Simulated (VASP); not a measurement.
# Bi2Se3 (Paraguanajuatite) with PBEsol: from relaxation to properties, part 3 of 8

Aim: relax Bi2Se3 (Paraguanajuatite) with PBEsol, compute its properties on that cell and hold them against experiment. The start is a cell from a database of measured crystal structures.

VASP 6.6.1, plane waves and PAW; the level of theory is named at each step.

So far, gap on the k-mesh (eV): step 2 (full relaxation (PBEsol)) 0.112. The relaxed cell has a = 4.129, c = 28.557 Å (conventional setting).

**5. Density of states (PBEsol)**

Level of this step: PBEsol; plane waves and PAW (Bi_d, Se) (VASP).

Here the states are counted by energy and projected on the atoms. The mesh is finer than in the run before.

The input, INCAR:

```
SYSTEM = Bi2Se3
PREC = Accurate
ENCUT = 400
EDIFF = 1E-06
NELM = 100
ISMEAR = -5
SIGMA = 0.05
LREAL = .FALSE.
ALGO = Normal
GGA = PS
NBANDS = 39
LORBIT = 11
LWAVE = .FALSE.
LCHARG = .FALSE.
KPAR = 4
NEDOS = 2001
```

The input, POSCAR:

```
Bi2Se3
1.0
    2.0646299843      1.1920146772      9.5190895912
   -2.0646299843      1.1920146772      9.5190895912
    0.0000000000     -2.3840293544      9.5190895912
Bi Se
2 3
Direct
    0.4002354386      0.4002354386      0.4002354386
    0.5997645614      0.5997645614      0.5997645614
    0.0000000000      0.0000000000      0.0000000000
    0.2113660863      0.2113660863      0.2113660863
    0.7886339137      0.7886339137      0.7886339137
```

The input, KPOINTS:

```
Automatic mesh
0
Gamma
9 9 9
0 0 0
```

PAW data sets: Bi_d and Se (PBE family, release 64).

Command:

```console
mpirun -np 4 vasp_std
```

Log:

```text
[... set-up lines as in an earlier step ...]
 entering main loop
       N       E                     dE             d eps       ncg     rms          rms(c)
DAV:   1     0.424921670638E+03    0.42492E+03   -0.19211E+04  6630   0.107E+03
DAV:   2     0.266030162596E+02   -0.39832E+03   -0.37420E+03  6898   0.315E+02
DAV:   3    -0.208384614959E+02   -0.47441E+02   -0.45904E+02  8290   0.121E+02
DAV:   4    -0.227019008370E+02   -0.18634E+01   -0.18542E+01  7857   0.264E+01
DAV:   5    -0.227714952457E+02   -0.69594E-01   -0.69587E-01  9411   0.485E+00    0.507E+00
DAV:   6    -0.220537608306E+02    0.71773E+00   -0.67441E-01  9444   0.592E+00    0.314E+00
DAV:   7    -0.220478289593E+02    0.59319E-02   -0.27300E-01  7604   0.194E+00    0.165E+00
DAV:   8    -0.220482492539E+02   -0.42029E-03   -0.37894E-02  8138   0.839E-01    0.493E-01
DAV:   9    -0.220480299361E+02    0.21932E-03   -0.18683E-03  8591   0.306E-01    0.115E-01
DAV:  10    -0.220481123568E+02   -0.82421E-04   -0.69049E-04  7828   0.110E-01    0.510E-02
DAV:  11    -0.220481244663E+02   -0.12109E-04   -0.54444E-05  8153   0.408E-02    0.280E-02
DAV:  12    -0.220481360061E+02   -0.11540E-04   -0.25272E-05  7552   0.207E-02    0.594E-03
DAV:  13    -0.220481361599E+02   -0.15382E-06   -0.13482E-06  5894   0.855E-03
   1 F= -.22048136E+02 E0= -.22048136E+02  d E =0.000000E+00
```

Elapsed: 3.1 min, on 4 MPI ranks of Intel Xeon 6975P-C (Granite Rapids), shared host; peak memory 2.8 GiB; 12 min of CPU time.

OUTCAR, selected parts (step 5):

```text
   k-points           NKPTS =     85   k-points in BZ     NKDIM =     85   number of bands    NBANDS=     39

   NELECT =      48.0000    total number of electrons

 E-fermi :   4.9790

 k-point     1 :       0.0000    0.0000    0.0000
  band No.  band energies     occupation
    ...
     20       3.1039      2.00000
     21       3.1039      2.00000
     22       3.7222      2.00000
     23       3.7222      2.00000
     24       4.9640      2.00000
     25       5.0689      0.00000
     26       6.2713      0.00000
     27       6.2713      0.00000
     28       7.0398      0.00000
     29       7.6561      0.00000
    ...

  Total        0.0276333      0.0276333      0.0047524      0.0000000     -0.0000000      0.0000000
  in kB        0.3149725      0.3149725      0.0541692      0.0000000     -0.0000000      0.0000000
  external PRESSURE =       0.2280381 kB  Pullay stress =       0.0000000 kB

 POSITION                                       TOTAL-FORCE (eV/Angst)
 -----------------------------------------------------------------------------------
      0.00000      0.00000     11.42963         0.000000      0.000000      0.031421
      0.00000      0.00000     17.12764         0.000000     -0.000000     -0.031421
      0.00000      0.00000      0.00000         0.000000      0.000000      0.000000
      0.00000      0.00000      6.03604         0.000000     -0.000000      0.010730
      0.00000      0.00000     22.52123         0.000000     -0.000000     -0.010730
 -----------------------------------------------------------------------------------
    total drift:                               -0.000000     -0.000000      0.000000

  FREE ENERGIE OF THE ION-ELECTRON SYSTEM (eV)
  ---------------------------------------------------
  free  energy   TOTEN  =       -22.0481361599 eV

  energy  without entropy=      -22.0481361599  energy(sigma->0) =      -22.04813616

[... 6 parts as in an earlier step ...]

[... 10 further parts left out ...]
```

Numbers from this step:

* irreducible k-points: 85
* Fermi energy: 4.979 eV
* pressure: 0.02280 GPa
* gap on the k-mesh: 0.1049 eV
* least direct gap on the k-mesh: 0.1049 eV

The density of states has structure finer than the step of the table below, so its rows give means over 0.5 eV, whole bins alone (the curve runs from -12.0 to 5.18 eV). Peaks (eV: height): total -3.56: 5.29, -1.30: 6.11, -0.69: 6.13, 3.74: 5.47; Se p -3.56: 1.64, -2.06: 1.76, -1.30: 3.02, -0.69: 2.90; Bi p 1.44: 1.42, 1.92: 1.58, 2.69: 1.21, 3.74: 1.53; Bi s -10.87: 2.61, -10.32: 2.18, -0.69: 0.512; Se s -10.07: 0.799, 1.44: 0.218.

States under -12.0 eV and over 5.2 eV are left out. Density of states against energy, zero at the valence-band top; means over each step; values in states/eV/cell:

| energy (eV) | total | Se p | Bi p | Bi s | Se s |
| --- | --- | --- | --- | --- | --- |
| -11.5 | 0 | 0 | 0 | 0 | 0 |
| -11.0 | 1.15 | 0.0340 | 0.00310 | 0.731 | 0.0962 |
| -10.5 | 3.08 | 0.0769 | 0.0103 | 1.80 | 0.472 |
| -10.0 | 2.29 | 0.0567 | 0.0111 | 1.17 | 0.550 |
| -9.5 | 0.746 | 0.0166 | 0.00372 | 0.369 | 0.216 |
| -9.0 | 0.538 | 0.0107 | 0.00182 | 0.259 | 0.177 |
| -8.5 | 0.113 | 0.00158 | 1.5e-4 | 0.0535 | 0.0415 |
| -8.0 | 0 | 0 | 0 | 0 | 0 |
| -7.5 | 0 | 0 | 0 | 0 | 0 |
| -7.0 | 0 | 0 | 0 | 0 | 0 |
| -6.5 | 0 | 0 | 0 | 0 | 0 |
| -6.0 | 0 | 0 | 0 | 0 | 0 |
| -5.5 | 0.622 | 0.153 | 0.105 | 6.4e-4 | 0.00659 |
| -5.0 | 1.82 | 0.463 | 0.312 | 0.00294 | 0.0160 |
| -4.5 | 2.25 | 0.623 | 0.374 | 0.0125 | 0.0154 |
| -4.0 | 3.83 | 1.13 | 0.608 | 0.0249 | 0.0418 |
| -3.5 | 4.48 | 1.40 | 0.702 | 0.0320 | 0.0578 |
| -3.0 | 4.45 | 1.50 | 0.682 | 0.0390 | 0.0499 |
| -2.5 | 4.10 | 1.46 | 0.597 | 0.0443 | 0.0585 |
| -2.0 | 3.72 | 1.55 | 0.347 | 0.0555 | 0.0401 |
| -1.5 | 4.21 | 2.00 | 0.167 | 0.0984 | 0.0296 |
| -1.0 | 4.40 | 2.08 | 0.143 | 0.261 | 0.0322 |
| -0.5 | 2.17 | 1.00 | 0.0913 | 0.176 | 0.0201 |
| 0.0 | 0.00499 | 0.00178 | 5.7e-4 | 3.5e-4 | 1.4e-4 |
| 0.5 | 0.106 | 0.0170 | 0.0280 | 0.00224 | 0.00719 |
| 1.0 | 1.28 | 0.202 | 0.366 | 0.0108 | 0.0788 |
| 1.5 | 3.64 | 0.631 | 1.10 | 0.0211 | 0.157 |
| 2.0 | 4.14 | 0.822 | 1.32 | 0.0317 | 0.0805 |
| 2.5 | 3.41 | 0.791 | 1.07 | 0.0381 | 0.0439 |
| 3.0 | 3.28 | 0.804 | 1.03 | 0.0181 | 0.0410 |
| 3.5 | 3.52 | 0.967 | 1.07 | 0.00814 | 0.0342 |
| 4.0 | 3.37 | 0.839 | 0.743 | 0.00530 | 0.0199 |
| 4.5 | 2.53 | 0.593 | 0.513 | 0.00326 | 0.0110 |

The gap on this mesh is 0.10 eV. In the top eV of the valence band the largest shares in the PAW spheres are Se p 47 % and Bi s 8 %; in the lowest eV of the conduction band, Bi p 29 %, Se p 15 % and Se s 7 %. The rest lies in smaller channels or between the spheres.

**6. Vibrations at Γ (PBEsol)**

Zone-centre modes test whether the atoms sit at a minimum within this cell. IBRION = 8 takes the force constants from linear response, which needs tightly converged orbitals.

The input, INCAR:

```
SYSTEM = Bi2Se3
PREC = Accurate
ENCUT = 400
EDIFF = 1E-08
NELM = 100
ISMEAR = 1
SIGMA = 0.2
LREAL = .FALSE.
ALGO = Normal
GGA = PS
NBANDS = 30
LORBIT = 11
LWAVE = .FALSE.
LCHARG = .FALSE.
KPAR = 4
IBRION = 8
ISIF = 2
```

POSCAR is that of step 5.

KPOINTS is that of step 5.

Command:

```console
mpirun -np 4 vasp_std
```

Log:

```text
[... set-up lines as in an earlier step ...]
 entering main loop
       N       E                     dE             d eps       ncg     rms          rms(c)
DAV:   1     0.423003929562E+03    0.42300E+03   -0.20077E+04  5108   0.138E+03
DAV:   2     0.259352206648E+02   -0.39707E+03   -0.38298E+03  5392   0.381E+02
DAV:   3    -0.208058615557E+02   -0.46741E+02   -0.44698E+02  6638   0.145E+02
DAV:   4    -0.227001162579E+02   -0.18943E+01   -0.18785E+01  5908   0.305E+01
DAV:   5    -0.227711091984E+02   -0.70993E-01   -0.70938E-01  6910   0.586E+00    0.507E+00
DAV:   6    -0.220509156573E+02    0.72019E+00   -0.11335E+00  6596   0.764E+00    0.321E+00
DAV:   7    -0.220470590150E+02    0.38566E-02   -0.33427E-01  5814   0.252E+00    0.162E+00
DAV:   8    -0.220483972667E+02   -0.13383E-02   -0.46035E-02  6650   0.113E+00    0.510E-01
DAV:   9    -0.220477400021E+02    0.65726E-03   -0.22809E-03  6610   0.469E-01    0.117E-01
DAV:  10    -0.220478284589E+02   -0.88457E-04   -0.13932E-03  5640   0.190E-01    0.475E-02
DAV:  11    -0.220478522325E+02   -0.23774E-04   -0.16333E-04  6220   0.763E-02    0.289E-02
DAV:  12    -0.220478634172E+02   -0.11185E-04   -0.29609E-05  6556   0.277E-02    0.765E-03
DAV:  13    -0.220478637583E+02   -0.34114E-06   -0.40320E-06  6618   0.172E-02    0.293E-03
DAV:  14    -0.220478637063E+02    0.52009E-07   -0.51740E-07  5694   0.432E-03    0.732E-04
DAV:  15    -0.220478636673E+02    0.38959E-07   -0.37145E-08  5058   0.120E-03    0.347E-04
DAV:  16    -0.220478636674E+02   -0.80945E-10   -0.99964E-09  3602   0.849E-04
   1 F= -.22047864E+02 E0= -.22048411E+02  d E =0.164165E-02
 Linear response reoptimize wavefunctions to high precision
DAV:   1    -0.220478636585E+02    0.88758E-08   -0.19404E-09  3348   0.349E-04
DAV:   2    -0.220478636587E+02   -0.12005E-09   -0.66213E-10  3168   0.236E-04
DAV:   3    -0.220478636586E+02    0.66393E-10   -0.24402E-10  3060   0.138E-04
 Linear response DOF=           6
 Linear response progress:
  Degree of freedom:   1/  6
       N       E                     dE             d eps       ncg     rms          rms(c)
RMM:   1    -0.326676654922E+00   -0.32668E+00    0.14718E-01 28977   0.778E+00
RMM:   2    -0.333111881437E+00   -0.64352E-02   -0.19641E-02 36778   0.917E-01    0.548E-02
RMM:   3    -0.332818541620E+00    0.29334E-03   -0.16775E-03 40834   0.252E-01    0.320E-02
RMM:   4    -0.332309682558E+00    0.50886E-03   -0.14275E-04 39918   0.790E-02    0.663E-03
RMM:   5    -0.332340369854E+00   -0.30687E-04   -0.28548E-05 44187   0.259E-02    0.333E-03
RMM:   6    -0.332365296855E+00   -0.24927E-04   -0.74350E-06 42132   0.105E-02    0.902E-04
RMM:   7    -0.332371129555E+00   -0.58327E-05   -0.26057E-06 43755   0.443E-03    0.356E-04
RMM:   8    -0.332374063784E+00   -0.29342E-05   -0.16965E-06 42747   0.214E-03    0.559E-05
RMM:   9    -0.332374048742E+00    0.15042E-07   -0.93401E-07 44334   0.984E-04    0.405E-05
RMM:  10    -0.332374429014E+00   -0.38027E-06   -0.39186E-07 45004   0.480E-04    0.116E-05
RMM:  11    -0.332374371720E+00    0.57294E-07   -0.11985E-07 44782   0.263E-04    0.425E-06
RMM:  12    -0.332374421695E+00   -0.49976E-07   -0.20198E-07 45465   0.145E-04    0.232E-06
RMM:  13    -0.332374476874E+00   -0.55179E-07   -0.55917E-08 44456   0.853E-05    0.132E-06
RMM:  14    -0.332374451886E+00    0.24988E-07   -0.24659E-08 44032   0.553E-05    0.723E-07
RMM:  15    -0.332374459008E+00   -0.71221E-08   -0.97654E-09 38451   0.406E-05    0.561E-07
 first order change of Fermi-energy  -0.82201E-05
 force on displaced ion       1 direction 1 :  -2.933   0.002   0.000
 Linear response progress:
  Degree of freedom:   2/  6
       N       E                     dE             d eps       ncg     rms          rms(c)
RMM:   1    -0.357162593404E+00   -0.35716E+00    0.20364E-01  6731   0.806E+00
RMM:   2    -0.363593308927E+00   -0.64307E-02   -0.20202E-02  8668   0.929E-01    0.811E-02
RMM:   3    -0.362952737451E+00    0.64057E-03   -0.21051E-03  9611   0.262E-01    0.563E-02
RMM:   4    -0.362730621052E+00    0.22212E-03   -0.13349E-04  9583   0.780E-02    0.326E-02
RMM:   5    -0.362597020399E+00    0.13360E-03   -0.49460E-05  8996   0.418E-02    0.126E-02
RMM:   6    -0.362633962961E+00   -0.36943E-04   -0.23175E-05 10038   0.218E-02    0.404E-03
RMM:   7    -0.362679971146E+00   -0.46008E-04   -0.25130E-06 10199   0.875E-03    0.142E-03
RMM:   8    -0.362700799191E+00   -0.20828E-04   -0.57208E-07 10183   0.384E-03    0.386E-04
RMM:   9    -0.362703419166E+00   -0.26200E-05    0.69294E-07  9511   0.146E-03    0.138E-04
RMM:  10    -0.362705034594E+00   -0.16154E-05    0.68134E-07  9528   0.775E-04    0.474E-05
RMM:  11    -0.362705075836E+00   -0.41242E-07   -0.20558E-07 10682   0.410E-04    0.234E-05
RMM:  12    -0.362705469565E+00   -0.39373E-06    0.11337E-07 10073   0.215E-04    0.745E-06
RMM:  13    -0.362705437754E+00    0.31811E-07   -0.27782E-08 10565   0.121E-04    0.457E-06
RMM:  14    -0.362705460243E+00   -0.22488E-07    0.71207E-08  9621   0.770E-05    0.194E-06
RMM:  15    -0.362705454365E+00    0.58774E-08    0.21890E-08 10664   0.519E-05    0.988E-07
 first order change of Fermi-energy   0.19083E+00
 force on displaced ion       1 direction 3 :   0.000   0.000  -8.781
 Linear response progress:
  Degree of freedom:   3/  6
       N       E                     dE             d eps       ncg     rms          rms(c)
RMM:   1    -0.848858509545E-01   -0.84886E-01    0.61563E-02 25355   0.104E+00
RMM:   2    -0.827201010034E-01    0.21657E-02   -0.30666E-03 19483   0.263E-01    0.595E-02
RMM:   3    -0.830192517238E-01   -0.29915E-03   -0.48589E-04 23113   0.962E-02    0.274E-02
RMM:   4    -0.832537130195E-01   -0.23446E-03   -0.75390E-05 23182   0.441E-02    0.755E-03
RMM:   5    -0.833140739268E-01   -0.60361E-04   -0.68932E-06 23300   0.135E-02    0.405E-03
RMM:   6    -0.833040514287E-01    0.10022E-04   -0.96008E-07 23735   0.474E-03    0.727E-04
RMM:   7    -0.833067324172E-01   -0.26810E-05   -0.44243E-07 23759   0.146E-03    0.201E-04
RMM:   8    -0.833066784196E-01    0.53998E-07    0.23474E-07 24756   0.581E-04    0.768E-05
RMM:   9    -0.833066315564E-01    0.46863E-07    0.34127E-07 24358   0.255E-04    0.531E-05
RMM:  10    -0.833065829244E-01    0.48632E-07    0.13518E-07 24998   0.916E-05    0.590E-06
RMM:  11    -0.833065674742E-01    0.15450E-07   -0.78501E-08 25202   0.410E-05    0.555E-06
RMM:  12    -0.833065747507E-01   -0.72765E-08   -0.26054E-09 23797   0.220E-05    0.639E-07
 first order change of Fermi-energy  -0.36766E-04
 force on displaced ion       3 direction 1 :  -3.188   0.000   0.000
 Linear response progress:
  Degree of freedom:   4/  6
       N       E                     dE             d eps       ncg     rms          rms(c)
RMM:   1    -0.105205647976E+00   -0.10521E+00    0.73875E-02 13075   0.106E+00
RMM:   2    -0.102636211881E+00    0.25694E-02   -0.32159E-03  8134   0.288E-01    0.746E-02
RMM:   3    -0.102496785511E+00    0.13943E-03   -0.24251E-05  8583   0.127E-01    0.247E-02
RMM:   4    -0.102684880250E+00   -0.18809E-03   -0.73177E-04  9098   0.497E-02    0.111E-02
RMM:   5    -0.102667258576E+00    0.17622E-04   -0.37123E-04  9607   0.197E-02    0.547E-03
RMM:   6    -0.102644837549E+00    0.22421E-04   -0.93359E-05  8968   0.683E-03    0.193E-03
RMM:   7    -0.102638523898E+00    0.63137E-05   -0.38843E-05  9902   0.265E-03    0.541E-04
RMM:   8    -0.102635363155E+00    0.31607E-05   -0.14263E-05  9164   0.128E-03    0.125E-04
RMM:   9    -0.102633922215E+00    0.14409E-05   -0.87198E-07  9126   0.477E-04    0.579E-05
RMM:  10    -0.102634072279E+00   -0.15006E-06   -0.23074E-06  9638   0.214E-04    0.173E-05
RMM:  11    -0.102633890895E+00    0.18138E-06   -0.95578E-07  9916   0.105E-04    0.655E-06
RMM:  12    -0.102633805482E+00    0.85413E-07   -0.74453E-08  9897   0.471E-05    0.229E-06
RMM:  13    -0.102633807292E+00   -0.18108E-08   -0.14347E-08  9963   0.252E-05    0.897E-07
 first order change of Fermi-energy  -0.16417E-03
 force on displaced ion       3 direction 3 :   0.000   0.000  -5.290
 Linear response progress:
  Degree of freedom:   5/  6
       N       E                     dE             d eps       ncg     rms          rms(c)
RMM:   1    -0.837401742115E-01   -0.83740E-01    0.60264E-02 47228   0.113E+00
RMM:   2    -0.819057466843E-01    0.18344E-02   -0.24241E-03 33964   0.240E-01    0.628E-02
RMM:   3    -0.821186028322E-01   -0.21286E-03   -0.41360E-04 41683   0.870E-02    0.308E-02
RMM:   4    -0.822907814138E-01   -0.17218E-03   -0.47212E-05 41669   0.385E-02    0.629E-03
RMM:   5    -0.823168221768E-01   -0.26041E-04   -0.42484E-06 43016   0.119E-02    0.316E-03
RMM:   6    -0.823080434709E-01    0.87787E-05   -0.87747E-07 42002   0.507E-03    0.992E-04
RMM:   7    -0.823087409803E-01   -0.69751E-06    0.17904E-08 43471   0.159E-03    0.332E-04
RMM:   8    -0.823087810055E-01   -0.40025E-07    0.13451E-07 44356   0.666E-04    0.573E-05
RMM:   9    -0.823087688856E-01    0.12120E-07    0.22596E-07 45584   0.242E-04    0.135E-05
RMM:  10    -0.823086762152E-01    0.92670E-07    0.63246E-08 44226   0.916E-05    0.337E-06
RMM:  11    -0.823086881621E-01   -0.11947E-07   -0.26064E-08 45822   0.430E-05    0.165E-06
RMM:  12    -0.823086944437E-01   -0.62815E-08    0.14855E-08 40256   0.261E-05    0.560E-07
 first order change of Fermi-energy  -0.88008E-04
 force on displaced ion       4 direction 1 :  -3.935  -0.001  -0.001
 Linear response progress:
  Degree of freedom:   6/  6
       N       E                     dE             d eps       ncg     rms          rms(c)
RMM:   1    -0.104140113877E+00   -0.10414E+00    0.59255E-02 10863   0.115E+00
RMM:   2    -0.101173161088E+00    0.29670E-02   -0.31524E-03  8011   0.264E-01    0.611E-02
RMM:   3    -0.101163645316E+00    0.95158E-05   -0.33899E-04  8806   0.108E-01    0.310E-02
RMM:   4    -0.101184300834E+00   -0.20656E-04   -0.85751E-05  9676   0.471E-02    0.143E-02
RMM:   5    -0.101200687542E+00   -0.16387E-04   -0.15556E-05  9129   0.200E-02    0.595E-03
RMM:   6    -0.101197006196E+00    0.36813E-05   -0.32452E-06  9812   0.743E-03    0.170E-03
RMM:   7    -0.101194546080E+00    0.24601E-05   -0.68591E-07  9259   0.279E-03    0.557E-04
RMM:   8    -0.101194387853E+00    0.15823E-06   -0.41884E-07  9305   0.133E-03    0.200E-04
RMM:   9    -0.101194664586E+00   -0.27673E-06   -0.20684E-07  9285   0.569E-04    0.601E-05
RMM:  10    -0.101194615321E+00    0.49265E-07    0.94797E-08 10124   0.206E-04    0.260E-05
RMM:  11    -0.101194565148E+00    0.50173E-07   -0.14995E-07  9139   0.110E-04    0.749E-06
RMM:  12    -0.101194561252E+00    0.38958E-08   -0.97447E-08 10380   0.500E-05    0.354E-06
 first order change of Fermi-energy  -0.41666E+00
 force on displaced ion       4 direction 3 :   0.000  -0.000  -6.255
 Linear response finished
```

Elapsed: 45 min, on 4 MPI ranks; peak memory 9.5 GiB.

**Going back: a metal's smearing on a cell with a gap**

The input of the phonon run in step 6 has Methfessel-Paxton smearing (ISMEAR = 1) with a width of 0.2 eV, which is meant for metals. Its occupations overshoot, going below zero and above one, so in a cell with a gap it can move charge between the band edges and put the Fermi level inside a band. That happened here, so the run was taken for a metal, although its levels hold a gap.

The rerun has a narrow Gaussian smearing. Changes to INCAR:

```diff
-ISMEAR = 1
+ISMEAR = 0
-SIGMA = 0.2
+SIGMA = 0.01
-KPAR = 4
+KPAR = 16
```

KPAR shares the k points among the ranks. The runs of the test:

| run | ISMEAR | SIGMA (eV) | gap (eV) | wall time |
| --- | --- | --- | --- | --- |
| first run | 1 | 0.2 | 0.000 | 45 min |
| test | 0 | 0.02 | 0.105 | 41 min |
| rerun | 0 | 0.01 | 0.105 | 41 min |

The modes in cm⁻¹, with imaginary ones negative and each column sorted, so that a row need not be the same vibration throughout:

| no. | first run | test | rerun |
| --- | --- | --- | --- |
| 1 | -0.1 | -0.1 | -0.1 |
| 2 | 0.0 | 0.0 | 0.0 |
| 3 | 0.0 | 0.0 | 0.0 |
| 4 | 42.2 | 42.2 | 42.2 |
| 5 | 42.2 | 42.2 | 42.2 |
| 6 | 71.0 | 70.9 | 70.9 |
| 7 | 85.7 | 85.7 | 85.7 |
| 8 | 85.7 | 85.7 | 85.7 |
| 9 | 133.2 | 133.2 | 133.2 |
| 10 | 133.2 | 133.2 | 133.2 |
| 11 | 137.3 | 137.3 | 137.3 |
| 12 | 137.3 | 137.3 | 137.3 |
| 13 | 143.9 | 143.6 | 143.6 |
| 14 | 165.2 | 163.9 | 163.9 |
| 15 | 176.4 | 176.3 | 176.3 |

The last two rows agree within 0.001 eV. The first run was on 4 MPI ranks of Intel Xeon 6975P-C (Granite Rapids), shared host. The new runs used another build of VASP 6.6.1, on 16 MPI ranks of AMD EPYC (Zen 3) in a virtual machine, shared host.

So the cell isn't a metal: with the narrow smearing the Fermi level lies in a gap of 0.105 eV. These values supersede the first ones. Other numbers and conclusions that rest on the first run may be off too.

(Part 3 of 8 ends here.)

[Lines on the potential files, build, host, timing and source positions are cut from VASP's logs without a mark.]

[Logs are printed without paths, hosts, clocks, repeated set-up lines and the standing remarks that a program may print on its own settings, such as how far it seeks lower states.]

[Hosts, paths, dates, database ids (printed as entryN), source tags and the programs' standing remarks are cut or masked in the printed files.]

[A measured line is paired with the nearest computed mode of its activity, which favours agreement.]

[In band tables of VASP the shares of atoms and orbitals are scaled to a sum of 1 inside the atoms' spheres.]
